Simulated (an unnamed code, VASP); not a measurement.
## TiSeS in two plane-wave programs

Wanted: the spread between two codes on one cell, functional and k mesh. The cell is taken from a series of runs on this material, whose earlier steps may have relaxed, scaled, displaced or heated it; both programs get it as it stands.

Program: the unnamed code. Level of theory: plane waves, with VASP 6.6.1 beside it; PBEsol. Results are calculated unless marked as measured.

### Step 1. Set-up

The cell holds 3 atoms: 1 Ti, 1 S and 1 Se. Its edges and angles: a = 3.546 Å, b = 3.546 Å, c = 30.000 Å, α = 90.0°, β = 90.0°, γ = 120.0°. Vacuum lies along c.

### Step 2. VASP: zone-centre phonons, PBEsol

Second derivatives magnify differences that forces hide, and they need a tight electronic threshold.

Lines of VASP's logs that name or quote its potential files are left out.

INCAR

```
SYSTEM = TiSeS
PREC = Accurate
ENCUT = 500
EDIFF = 1E-08
NELM = 120
ISMEAR = 1
SIGMA = 0.2
LREAL = .FALSE.
ALGO = Normal
GGA = PS
NBANDS = 18
LASPH = .TRUE.
LORBIT = 11
LWAVE = .FALSE.
LCHARG = .FALSE.
ISIF = 2
LDIPOL = .TRUE.
IDIPOL = 3
DIPOL = 0.5 0.5 0.332
LVHAR = .TRUE.
IBRION = 8
GGA_COMPAT = .FALSE.
NELMDL = -8
KPAR = 2
```

POSCAR

```
TiSeS
1.0
    3.5463431965      0.0000000000      0.0000000000
   -1.7731715983      3.0712232987      0.0000000000
    0.0000000000      0.0000000000     30.0000000000
Ti S Se
1 1 1
Direct
    0.0000000000      0.0000000000      0.3355106174
    0.3333333333      0.6666666667      0.3780045322
    0.6666666667      0.3333333333      0.2831515170
```

KPOINTS

```
Automatic mesh
0
Gamma
15 15 1
0 0 0
```

Potentials, in the order of the species: Ti_sv, S and Se (PBE family, release 64).

Started as:

```
mpirun -np 2 vasp_std
```

Numbers of over 12 decimals in the logs are rounded to 6 here.

Output:

```text
[banner, memory and clock lines left out]
running    2 mpi-ranks, on    1 nodes
 distrk:  each k-point on    1 cores,    2 groups
 distr:  one band on    1 cores,    1 groups

 POSCAR found type information on POSCAR TiS Se
 POSCAR found :  3 types and       3 ions
|                                                                             |
|               ----> ADVICE to this user running VASP <----                  |
|                                                                             |
|     You enforced a specific xc type in the INCAR file but a different       |
|     [... a line on the potential file left out ...]
|     I HOPE YOU KNOW WHAT YOU ARE DOING!                                     |
|                                                                             |

 LDA part: xc-table for (Slater+PW92), standard interpolation
 POSCAR, INCAR and KPOINTS ok, starting setup
 FFT: planning ... GRIDC
 FFT: planning ... GRID_SOFT
 FFT: planning ... GRID
 WAVECAR not read
 entering main loop
       N       E                     dE             d eps       ncg     rms          rms(c)
DAV:   1     0.169114024470E+03    0.16911E+03   -0.10272E+04  1196   0.962E+02
DAV:   2     0.239619541017E+01   -0.16672E+03   -0.16351E+03  1308   0.235E+02
DAV:   3    -0.226611620566E+02   -0.25057E+02   -0.24986E+02  1664   0.846E+01
DAV:   4    -0.237565953554E+02   -0.10954E+01   -0.10930E+01  1360   0.176E+01
DAV:   5    -0.238456562076E+02   -0.89061E-01   -0.89039E-01  1522   0.389E+00
DAV:   6    -0.238465124678E+02   -0.85626E-03   -0.85622E-03  1392   0.499E-01
DAV:   7    -0.238465490007E+02   -0.36533E-04   -0.36532E-04  1550   0.817E-02
DAV:   8    -0.238465492846E+02   -0.28393E-06   -0.28402E-06  1376   0.890E-03    0.134E+01
DAV:   9    -0.214555031641E+02    0.23910E+01   -0.33280E+01  1276   0.458E+01    0.112E+01
DAV:  10    -0.207356792476E+02    0.71982E+00   -0.25070E+01  1344   0.349E+01    0.596E+00
DAV:  11    -0.202361732682E+02    0.49951E+00   -0.46599E+00  1058   0.170E+01    0.241E+00
DAV:  12    -0.201780917699E+02    0.58081E-01   -0.31577E-01  1098   0.448E+00    0.882E-01
DAV:  13    -0.201719425702E+02    0.61492E-02   -0.27182E-02  1194   0.114E+00    0.469E-01
DAV:  14    -0.201713809502E+02    0.56162E-03   -0.40726E-03  1224   0.456E-01    0.291E-01
[...]
DAV:  27    -0.201704644107E+02   -0.26778E-05   -0.18435E-07  1270   0.238E-03    0.385E-04
DAV:  28    -0.201704664007E+02   -0.19899E-05   -0.45586E-08  1076   0.849E-04    0.491E-04
DAV:  29    -0.201704671524E+02   -0.75176E-06   -0.13769E-08  1016   0.596E-04    0.200E-04
DAV:  30    -0.201704675737E+02   -0.42127E-06   -0.81408E-09   924   0.458E-04    0.925E-05
DAV:  31    -0.201704676830E+02   -0.10936E-06   -0.39136E-10   832   0.168E-04    0.824E-05
DAV:  32    -0.201704677155E+02   -0.32429E-07    0.23844E-10   632   0.137E-04    0.395E-05
DAV:  33    -0.201704677358E+02   -0.20364E-07    0.24730E-10   722   0.776E-05    0.216E-05
DAV:  34    -0.201704677366E+02   -0.74442E-09    0.52246E-10   648   0.413E-05
   1 F= -.20170468E+02 E0= -.20172132E+02  d E =0.499318E-02
 Linear response reoptimize wavefunctions to high precision
DAV:   1    -0.201704677386E+02   -0.20700E-08    0.53782E-10   608   0.184E-05
DAV:   2    -0.201704677386E+02    0.32742E-10    0.53172E-10   648   0.876E-06
 Linear response DOF=           6
 Linear response progress:
  Degree of freedom:   1/  6
       N       E                     dE             d eps       ncg     rms          rms(c)
RMM:   1    -0.714233896211E+00   -0.71423E+00    0.13410E+01  4070   0.135E+02
RMM:   2    -0.688715573462E+00    0.25518E-01   -0.33983E-01  7133   0.470E+00    0.238E-01
RMM:   3    -0.685623774720E+00    0.30918E-02   -0.23555E-02  8194   0.102E+00    0.124E-01
[...]
RMM:  15    -0.774595875145E+00    0.32452E-05   -0.96393E-07  2308   0.301E-03    0.191E-04
RMM:  16    -0.774597297616E+00   -0.14225E-05   -0.16222E-06  2328   0.214E-03    0.134E-04
RMM:  17    -0.774592630340E+00    0.46673E-05   -0.65809E-07  2445   0.152E-03    0.111E-04
RMM:  18    -0.774589083146E+00    0.35472E-05   -0.13503E-07  2345   0.116E-03    0.701E-05
RMM:  19    -0.774586064088E+00    0.30191E-05   -0.19157E-07  2445   0.882E-04    0.504E-05
RMM:  20    -0.774584846093E+00    0.12180E-05    0.12741E-07  2401   0.698E-04    0.211E-05
RMM:  21    -0.774584441159E+00    0.40493E-06   -0.32676E-08  2480   0.566E-04    0.155E-05
RMM:  22    -0.774584431769E+00    0.93895E-08    0.34534E-07  2476   0.469E-04    0.175E-05
RMM:  23    -0.774584461196E+00   -0.29427E-07    0.95004E-08  2497   0.398E-04    0.107E-05
RMM:  24    -0.774584495251E+00   -0.34055E-07    0.31896E-07  2452   0.343E-04    0.927E-06
RMM:  25    -0.774584489347E+00    0.59042E-08    0.17841E-08  2586   0.296E-04    0.174E-05
 first order change of Fermi-energy   0.14187E+01
 force on displaced ion       1 direction 3 :   0.000  -0.000 -31.595
 Linear response progress:
  Degree of freedom:   3/  6
       N       E                     dE             d eps       ncg     rms          rms(c)
RMM:   1    -0.119393234459E+00   -0.11939E+00   -0.17568E-01 10099   0.199E+00
RMM:   2    -0.100736850127E+00    0.18656E-01   -0.12040E-02  7956   0.634E-01    0.118E-01
[...]
RMM:  17    -0.101890597647E+00   -0.11114E-07   -0.91024E-08 10966   0.576E-05    0.167E-06
RMM:  18    -0.101890604760E+00   -0.71136E-08   -0.59652E-08 10951   0.462E-05    0.752E-07
 first order change of Fermi-energy   0.35646E-03
 force on displaced ion       2 direction 1 :  -4.565   0.001   0.001
 Linear response progress:
  Degree of freedom:   4/  6
       N       E                     dE             d eps       ncg     rms          rms(c)
RMM:   1    -0.173914164958E+00   -0.17391E+00   -0.24475E-01  2086   0.275E+00
RMM:   2    -0.139688606342E+00    0.34226E-01   -0.23018E-02  1980   0.720E-01    0.273E-01
RMM:   3    -0.138201433465E+00    0.14872E-02   -0.13190E-02  1928   0.599E-01    0.337E-01
RMM:   4    -0.136099328910E+00    0.21021E-02   -0.26735E-03  1741   0.437E-01    0.848E-02
RMM:   5    -0.136097260162E+00    0.20687E-05   -0.67698E-04  1863   0.169E-01    0.623E-02
RMM:   6    -0.136277499721E+00   -0.18024E-03   -0.30191E-04  2105   0.983E-02    0.222E-02
RMM:   7    -0.136407605720E+00   -0.13011E-03   -0.10358E-04  2369   0.461E-02    0.103E-02
RMM:   8    -0.136505760482E+00   -0.98155E-04   -0.23221E-05  2262   0.232E-02    0.311E-03
RMM:   9    -0.136520832254E+00   -0.15072E-04   -0.90920E-06  2432   0.107E-02    0.234E-03
RMM:  10    -0.136554448133E+00   -0.33616E-04   -0.93017E-06  2196   0.593E-03    0.122E-03
RMM:  11    -0.136592696816E+00   -0.38249E-04   -0.70243E-06  2150   0.447E-03    0.674E-04
RMM:  12    -0.136595137717E+00   -0.24409E-05   -0.75635E-06  2329   0.214E-03    0.303E-04
RMM:  13    -0.136604820370E+00   -0.96827E-05   -0.28341E-06  2164   0.169E-03    0.179E-04
RMM:  14    -0.136606322537E+00   -0.15022E-05   -0.75858E-07  2241   0.106E-03    0.162E-04
RMM:  15    -0.136606696322E+00   -0.37378E-06   -0.18810E-06  2248   0.725E-04    0.109E-04
RMM:  16    -0.136605189619E+00    0.15067E-05   -0.13033E-06  2256   0.515E-04    0.407E-05
RMM:  17    -0.136604407759E+00    0.78186E-06   -0.10423E-06  2423   0.296E-04    0.330E-05
RMM:  18    -0.136603339529E+00    0.10682E-05   -0.47985E-07  2434   0.189E-04    0.224E-05
RMM:  19    -0.136602863736E+00    0.47579E-06   -0.37995E-07  2427   0.129E-04    0.126E-05
RMM:  20    -0.136602708128E+00    0.15561E-06   -0.30140E-07  2484   0.910E-05    0.625E-06
RMM:  21    -0.136602611697E+00    0.96431E-07   -0.16276E-07  2407   0.706E-05    0.446E-06
RMM:  22    -0.136602615160E+00   -0.34629E-08   -0.48693E-08  2509   0.562E-05    0.248E-06
 first order change of Fermi-energy  -0.15483E+01
 force on displaced ion       2 direction 3 :  -0.000  -0.000  -3.422
 Linear response progress:
  Degree of freedom:   5/  6
       N       E                     dE             d eps       ncg     rms          rms(c)
RMM:   1    -0.811547117043E-01   -0.81155E-01   -0.17894E-02 10032   0.137E+00
RMM:   2    -0.754911157526E-01    0.56636E-02   -0.51516E-03  7815   0.370E-01    0.725E-02
RMM:   3    -0.758292194909E-01   -0.33810E-03   -0.13420E-03  9321   0.134E-01    0.430E-02
RMM:   4    -0.762335589890E-01   -0.40434E-03   -0.28603E-04  9095   0.779E-02    0.803E-03
RMM:   5    -0.762096537330E-01    0.23905E-04   -0.91913E-05 10037   0.352E-02    0.498E-03
RMM:   6    -0.762124743061E-01   -0.28206E-05   -0.16736E-05 10042   0.155E-02    0.249E-03
RMM:   7    -0.762165809922E-01   -0.41067E-05   -0.11006E-06  9624   0.850E-03    0.232E-03
RMM:   8    -0.762187767610E-01   -0.21958E-05   -0.16218E-06  9490   0.479E-03    0.727E-04
RMM:   9    -0.762205643937E-01   -0.17876E-05    0.11718E-06 10756   0.246E-03    0.228E-04
RMM:  10    -0.762210773064E-01   -0.51291E-06    0.43324E-07 10921   0.115E-03    0.107E-04
RMM:  11    -0.762214047995E-01   -0.32749E-06    0.31691E-07 10959   0.612E-04    0.308E-05
RMM:  12    -0.762213698844E-01    0.34915E-07    0.37914E-08 10980   0.334E-04    0.209E-05
RMM:  13    -0.762213877813E-01   -0.17897E-07   -0.38231E-08 10889   0.197E-04    0.617E-06
RMM:  14    -0.762213819517E-01    0.58296E-08   -0.24071E-08 11098   0.117E-04    0.559E-06
 first order change of Fermi-energy   0.40519E-03
 force on displaced ion       3 direction 1 :  -2.779  -0.000  -0.002
 Linear response progress:
  Degree of freedom:   6/  6
       N       E                     dE             d eps       ncg     rms          rms(c)
RMM:   1    -0.142664594808E+00   -0.14266E+00   -0.11111E-01  2021   0.242E+00
RMM:   2    -0.116965581172E+00    0.25699E-01   -0.12177E-02  1931   0.584E-01    0.204E-01
RMM:   3    -0.114737827186E+00    0.22278E-02   -0.10988E-02  1926   0.409E-01    0.171E-01
RMM:   4    -0.113694733218E+00    0.10431E-02   -0.15330E-03  1824   0.280E-01    0.100E-01
RMM:   5    -0.113658475835E+00    0.36257E-04   -0.55663E-04  2020   0.144E-01    0.458E-02
RMM:   6    -0.113786976067E+00   -0.12850E-03   -0.19077E-04  2307   0.650E-02    0.245E-02
RMM:   7    -0.113960922306E+00   -0.17395E-03   -0.55321E-05  2335   0.373E-02    0.727E-03
RMM:   8    -0.114026435979E+00   -0.65514E-04   -0.14637E-05  2364   0.175E-02    0.410E-03
RMM:   9    -0.114070431450E+00   -0.43995E-04   -0.42124E-07  2341   0.904E-03    0.280E-03
RMM:  10    -0.114127349836E+00   -0.56918E-04   -0.69780E-06  2042   0.723E-03    0.111E-03
RMM:  11    -0.114134490665E+00   -0.71408E-05   -0.85598E-06  2322   0.342E-03    0.498E-04
RMM:  12    -0.114158074976E+00   -0.23584E-04   -0.41420E-06  2104   0.264E-03    0.291E-04
RMM:  13    -0.114162063806E+00   -0.39888E-05   -0.28751E-06  2239   0.165E-03    0.336E-04
RMM:  14    -0.114163795457E+00   -0.17317E-05   -0.17067E-06  2153   0.123E-03    0.146E-04
[...]
RMM:  22    -0.114159789438E+00    0.40908E-07   -0.66561E-08  2410   0.474E-05    0.269E-06
RMM:  23    -0.114159800328E+00   -0.10890E-07    0.21249E-08  2399   0.374E-05    0.664E-07
RMM:  24    -0.114159820806E+00   -0.20478E-07   -0.10633E-07  2439   0.315E-05    0.648E-07
RMM:  25    -0.114159862116E+00   -0.41310E-07    0.67943E-08  2392   0.283E-05    0.454E-07
RMM:  26    -0.114159896086E+00   -0.33969E-07   -0.63288E-08  2283   0.267E-05    0.435E-07
RMM:  27    -0.114159913722E+00   -0.17636E-07    0.26223E-08  2121   0.257E-05    0.225E-07
RMM:  28    -0.114159925192E+00   -0.11470E-07   -0.73878E-08  1942   0.255E-05    0.240E-07
RMM:  29    -0.114159925106E+00    0.85912E-10    0.44249E-08  1685   0.250E-05    0.134E-07
 first order change of Fermi-energy  -0.23297E+00
 force on displaced ion       3 direction 3 :   0.000  -0.000  -3.811
 Linear response finished
```

OUTCAR, selected parts (step 2):

```text
ion  position               nearest neighbor table
   1  0.000  0.000  0.336-   2 2.41   2 2.41   2 2.41   3 2.58   3 2.58   3 2.58
   2  0.333  0.667  0.378-   1 2.41   1 2.41   1 2.41
   3  0.667  0.333  0.283-   1 2.58   1 2.58   1 2.58

  LATTYP: Found a hexagonal cell.
 ALAT       =     3.5463431965
 C/A-ratio  =     8.4594181493

 Subroutine GETGRP returns: Found  6 space group operations
 (whereof  6 operations were pure point group operations)

The static configuration has the point symmetry C_3v.

 Found     27 irreducible k-points:

   k-points           NKPTS =     27   k-points in BZ     NKDIM =     27   number of bands    NBANDS=     18

   dimension x,y,z NGX =    28 NGY =   28 NGZ =  224
   dimension x,y,z NGXF=    56 NGYF=   56 NGZF=  448

   ENCUT  =  500.0 eV  36.75 Ry    6.06 a.u.   6.47  6.47 54.70*2*pi/ulx,y,z

   NELECT =      24.0000    total number of electrons

 k-points in reciprocal lattice and weights: Automatic mesh
   0.00000000  0.00000000  0.00000000       0.004
   0.06666667  0.00000000  0.00000000       0.027
   0.13333333  0.00000000  0.00000000       0.027
   0.20000000  0.00000000  0.00000000       0.027
   0.26666667  0.00000000  0.00000000       0.027
   0.33333333 -0.00000000  0.00000000       0.027
   0.40000000  0.00000000  0.00000000       0.027
   0.46666667 -0.00000000  0.00000000       0.027
   0.06666667  0.06666667  0.00000000       0.027
[...]
0.33333333  0.26666667  0.00000000       0.053
   0.33333333  0.33333333  0.00000000       0.009

 dipolmoment           0.000000      0.000000     -0.003898 electrons x Angstroem

 average (electrostatic) potential at core
       1 -85.1856       2 -94.8917       3 -61.1957

  Total       -1.9961456     -1.9961456      0.0407812      0.0000000      0.0000000      0.0000000
  in kB       -9.7878969     -9.7878969      0.1999664      0.0000000      0.0000000      0.0000000
  external PRESSURE =      -6.4586092 kB  Pullay stress =       0.0000000 kB

  energy-cutoff  :      500.00
  volume of cell :      326.75
      direct lattice vectors                 reciprocal lattice vectors
     3.546343197  0.000000000  0.000000000     0.281980605  0.162801578  0.000000000
    -1.773171598  3.071223299  0.000000000     0.000000000  0.325603156  0.000000000
     0.000000000  0.000000000 30.000000000     0.000000000  0.000000000  0.033333333

 POSITION                                       TOTAL-FORCE (eV/Angst)
 -----------------------------------------------------------------------------------
      0.00000      0.00000     10.06532        -0.000000     -0.000000      0.004450
     -0.00000      2.04748     11.34014         0.000000      0.000000      0.019067
      1.77317      1.02374      8.49455         0.000000     -0.000000     -0.023516
 -----------------------------------------------------------------------------------
    total drift:                                0.000000      0.000000     -0.000107

 Eigenvectors and eigenvalues of the dynamical matrix
 ----------------------------------------------------

   1 f  =   13.135156 THz    82.530620 2PiTHz  438.141646 cm-1    54.322616 meV
             X         Y         Z           dx          dy          dz
      0.000000  0.000000 10.065319    -0.000000   -0.000000    0.969515
     -0.000000  2.047482 11.340136     0.000000    0.000000   -0.219829
      1.773172  1.023741  8.494546     0.000000   -0.000000   -0.108240

   2 f  =    7.253924 THz    45.577748 2PiTHz  241.964855 cm-1    29.999805 meV
             X         Y         Z           dx          dy          dz
      0.000000  0.000000 10.065319    -0.000000   -0.000000   -0.091699
     -0.000000  2.047482 11.340136     0.000000    0.000000   -0.735145
      1.773172  1.023741  8.494546     0.000000   -0.000000    0.671679

   3 f  =    6.653193 THz    41.803247 2PiTHz  221.926645 cm-1    27.515385 meV
             X         Y         Z           dx          dy          dz
      0.000000  0.000000 10.065319    -0.293454    0.254678    0.000000
     -0.000000  2.047482 11.340136     0.667446   -0.579253    0.000000
      1.773172  1.023741  8.494546    -0.196951    0.170927    0.000000

   4 f  =    6.653193 THz    41.803247 2PiTHz  221.926645 cm-1    27.515385 meV
             X         Y         Z           dx          dy          dz
      0.000000  0.000000 10.065319    -0.254678   -0.293454   -0.000000
     -0.000000  2.047482 11.340136     0.579253    0.667446    0.000000
      1.773172  1.023741  8.494546    -0.170927   -0.196951   -0.000000

   5 f  =    3.584992 THz    22.525169 2PiTHz  119.582463 cm-1    14.826329 meV
             X         Y         Z           dx          dy          dz
      0.000000  0.000000 10.065319     0.558962   -0.485107    0.000000
     -0.000000  2.047482 11.340136     0.098749   -0.085701    0.000000
      1.773172  1.023741  8.494546    -0.498193    0.432367    0.000000

   6 f  =    3.584992 THz    22.525169 2PiTHz  119.582463 cm-1    14.826329 meV
             X         Y         Z           dx          dy          dz
      0.000000  0.000000 10.065319    -0.485107   -0.558962    0.000000
     -0.000000  2.047482 11.340136    -0.085701   -0.098749   -0.000000
      1.773172  1.023741  8.494546     0.432367    0.498193    0.000000

   7 f/i=    0.000786 THz     0.004936 2PiTHz    0.026204 cm-1     0.003249 meV
             X         Y         Z           dx          dy          dz
      0.000000  0.000000 10.065319    -0.325682    0.441802    0.000000
     -0.000000  2.047482 11.340136    -0.266611    0.361669   -0.000000
      1.773172  1.023741  8.494546    -0.418254    0.567380    0.000000

   8 f/i=    0.000786 THz     0.004936 2PiTHz    0.026204 cm-1     0.003249 meV
             X         Y         Z           dx          dy          dz
      0.000000  0.000000 10.065319     0.441802    0.325682   -0.000000
     -0.000000  2.047482 11.340136     0.361669    0.266611   -0.000000
      1.773172  1.023741  8.494546     0.567380    0.418254    0.000000

   9 f/i=    5.099055 THz    32.038305 2PiTHz  170.086155 cm-1    21.087986 meV
             X         Y         Z           dx          dy          dz
      0.000000  0.000000 10.065319     0.000000   -0.000000    0.227226
     -0.000000  2.047482 11.340136    -0.000000    0.000000    0.641277
      1.773172  1.023741  8.494546     0.000000   -0.000000    0.732893

 ELASTIC MODULI CONTR FROM IONIC RELAXATION (kBar)
 Direction    XX          YY          ZZ          XY          YZ          ZX
 --------------------------------------------------------------------------------
 XX         -78.0570    -58.6736   -124.1659      0.0000     32.5057     -0.0000
 YY         -58.6736    -78.0570   -124.1659      0.0000    -32.5057      0.0000
 ZZ        -124.1659   -124.1659   -225.5239      0.0000      0.0000      0.0000
 XY           0.0000      0.0000      0.0000     -9.6917      0.0000     29.5921
 YZ          32.5057    -32.5057      0.0000      0.0000   -124.6478      0.0000
 ZX          -0.0000      0.0000      0.0000     29.5921      0.0000    -97.7690
 --------------------------------------------------------------------------------

 vacuum level on the upper side and lower side of the slab         1.957         2.022
```

This run has no spin polarisation, so a moment on Ti, if there is one, isn't seen. Energies printed during the response cycles are not total energies of the cell. The PAW data sets were made with PBE, which is usual practice but a small mismatch for other functionals.

### Correction: the dipole correction in a response run

The input of VASP's phonon run in step 2 combines linear response (IBRION = 8) with the dipole correction (LDIPOL). VASP doesn't warn of that, but in this version the combination can spoil the modes that move atoms along the normal. The modes show it: a free slab can be moved in any direction at no cost, so three of them must be zero, yet only two lie within 10 cm⁻¹ of zero.

The rerun leaves the dipole correction out. Changes to INCAR:

```diff
-LDIPOL = .TRUE.
-IDIPOL = 3
-DIPOL = 0.5 0.5 0.332
-LVHAR = .TRUE.
-KPAR = 2
+KPAR = 8
```

KPAR shares the k points among the ranks. The runs of the test:

| run | LDIPOL |
| --- | --- |
| first run | on |
| rerun | off |
| finite displacements | on |

The modes in cm⁻¹, with imaginary ones negative and each column sorted, so that a row need not be the same vibration throughout:

| no. | first run | rerun | finite displacements |
| --- | --- | --- | --- |
| 1 | -170.1 | -0.1 | -0.2 |
| 2 | 0.0 | -0.1 | -0.2 |
| 3 | 0.0 | -0.1 | 0.0 |
| 4 | 119.6 | 119.4 | 119.2 |
| 5 | 119.6 | 119.4 | 119.2 |
| 6 | 221.9 | 221.9 | 221.9 |
| 7 | 221.9 | 221.9 | 221.9 |
| 8 | 242.0 | 237.5 | 237.4 |
| 9 | 438.1 | 335.9 | 336.3 |

Finite displacements (IBRION = 6) are an independent check, and do work with the dipole correction. Row by row, the rerun and that check differ by at most 0.4 cm⁻¹. The first run was on 2 MPI ranks of Intel Xeon 6975P-C (Granite Rapids), shared host. The new runs used another build of VASP 6.6.1, on 8 MPI ranks of AMD EPYC (Zen 5) in a virtual machine, shared host.

Row by row, the first run and the rerun differ most at no. 1 (-170.1 against -0.1 cm⁻¹) and no. 9 (438.1 against 335.9 cm⁻¹). These values supersede the first ones. Other numbers and conclusions above still rest on the first settings, and may be off too.

(Continued in part 2 of 2.)

[Lines on the potential files, build, host, timing and source positions are cut from VASP's logs without a mark.]

[Logs are printed without paths, hosts, clocks, repeated set-up lines and the standing remarks that a program may print on its own settings, such as how far it seeks lower states.]

[Hosts, paths, dates, database ids (printed as entryN), source tags and the programs' standing remarks are cut or masked in the printed files.]

[VASP runs that did not converge can be left out without a line of their own.]
